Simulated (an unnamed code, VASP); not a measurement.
## One calculation of TiB2, two programs

Contents of INCAR:

```
PREC = Accurate ; ENCUT = 500
EDIFF = 1E-7 ; ISMEAR = -1
SIGMA = 1.0 ; LREAL = F
LASPH = T ; NELM = 120
ALGO = Normal ; ISIF = 3
LWAVE = F ; LCHARG = F
GGA = PE ; IBRION = 2
NSW = 80 ; EDIFFG = -0.005
GGA_COMPAT = F ; NELMIN = 4
```

KPOINTS

```
Automatic mesh
0
Gamma
  15 15 12
```

The input POSCAR:

```
TiB2
1.0
    3.0259273000      0.0000000000      0.0000000000
   -1.5129637000      2.6205299000      0.0000000000
    0.0000000000      0.0000000000      3.2287677000
Ti B
1 2
Direct
    0.0000000000      0.0000000000      0.0000000000
    0.3333333300      0.6666666700      0.5000000000
    0.6666666700      0.3333333300      0.5000000000
```

Input for the unnamed code:

```yaml
crystal:
  lattice:
    - [3.0259273, 0.0, 0.0]
    - [-1.5129637, 2.6205299, 0.0]
    - [0.0, 0.0, 3.2287677]
  atoms:
    - { symbol: Ti, position: [0.0, 0.0, 0.0] }
    - { symbol: B, position: [0.33333333, 0.66666667, 0.5] }
    - { symbol: B, position: [0.66666667, 0.33333333, 0.5] }
basis:
  ecutwfc: 420
  xc_grid: 2
hamiltonian:
  xc: pbe
  pseudopotentials: { kind: paw, paw: { folder: soft_1 } }
kpoints:
  mp_grid: { grid: [15, 15, 12] }
scf:
  occupations: { method: fermi_dirac, width: 1.0 }
  max_iter: 120
relax:
  f_tol: 0.005
  max_steps: 60
  cell: {}
output:
  forces: true
  stress: true
checkpoint:
  write: "../cell.run"
  compress: false
  write_wavefunctions: false
  write_every: 100000
```

Alike in both runs: task relaxation of cell and atoms; functional PBE; k mesh 15 × 15 × 12; occupations fermi-dirac, width 1 eV; no spin polarisation.

|  | VASP | unnamed code |
| --- | --- | --- |
| version | VASP 6.6.1 | unnamed code |
| potentials or method | VASP PAW PBE potentials, release 64 (Ti_sv, B), cutoff 500 eV | plane-wave PAW DFT |
| valence electrons in the cell | 18 | 18 |

The unnamed code gave:

| Quantity | Value |
| --- | --- |
| relaxed volume (Å³/atom) | 9.17 |
| relaxed cell length with the largest relative difference (Å) | 3.369 |

Task: Estimate VASP's values.

Result: Relaxed volume (Å³/atom): 9.17; relaxed cell length with the largest relative difference (Å): 3.370.

How long it took:

|  | unnamed code | VASP |
| --- | --- | --- |
| wall time | 6.6 s | not given |
| run on | 4 threads | 1 core |
| processor | Intel Xeon 6975P-C (Granite Rapids) | Intel Xeon 8259CL |
| launch command | `dft run input.yaml --threads 4 --pin off --max-ram 9420MiB --backend cpu --events-out ev --progress --plain --runs-dir out` | `mpirun -np 1 vasp_std > vasp.out` |

Each run was timed once on a host shared with other jobs, which can slow it. The unnamed code's time covers its whole relaxation, of 7 steps. The unnamed code was a development build.

Refining the calculation:

There is a warning in the output of the VASP run above:

```
Your highest band is occupied at some k-points! Unless you are
performing a calculation for an insulator or semiconductor, without
unoccupied bands, you have included TOO FEW BANDS!! Please increase
the parameter NBANDS in file INCAR to ensure that the highest band
is unoccupied at all k-points. It is always recommended to include
a few unoccupied bands to accelerate the convergence of
molecular-dynamics runs (even for insulators or semiconductors),
since the presence of unoccupied bands improves wavefunction
prediction and helps to suppress 'band-crossings'.
```

With 13 bands the highest one wasn't always empty. A run without an empty band can't tell whether further states should be occupied, and if they should, its results are off.

So the calculation was run again with this line in the INCAR, all else as before:

```
NBANDS = 19
```

The warning no longer appears.

|  | first run | second run |
| --- | --- | --- |
| energy per atom, σ → 0 (eV) | -8.0166 | -8.0108 |
| relaxed volume per atom (Å³) | 9.17 | 9.18 |
| relaxed length of the third cell vector (Å) | 3.370 | 3.371 |

With the change the energy per atom rises by 0.0058 eV. As far as this setting goes, the second run's values are the better ones. But the second run ends far from its input cell, whose plane waves it kept, so it should be relaxed again from there. The other settings and the input cell are as before, and weren't tested.

Both runs used VASP 6.6.1, the later one in a build with local bug fixes that don't change this comparison.
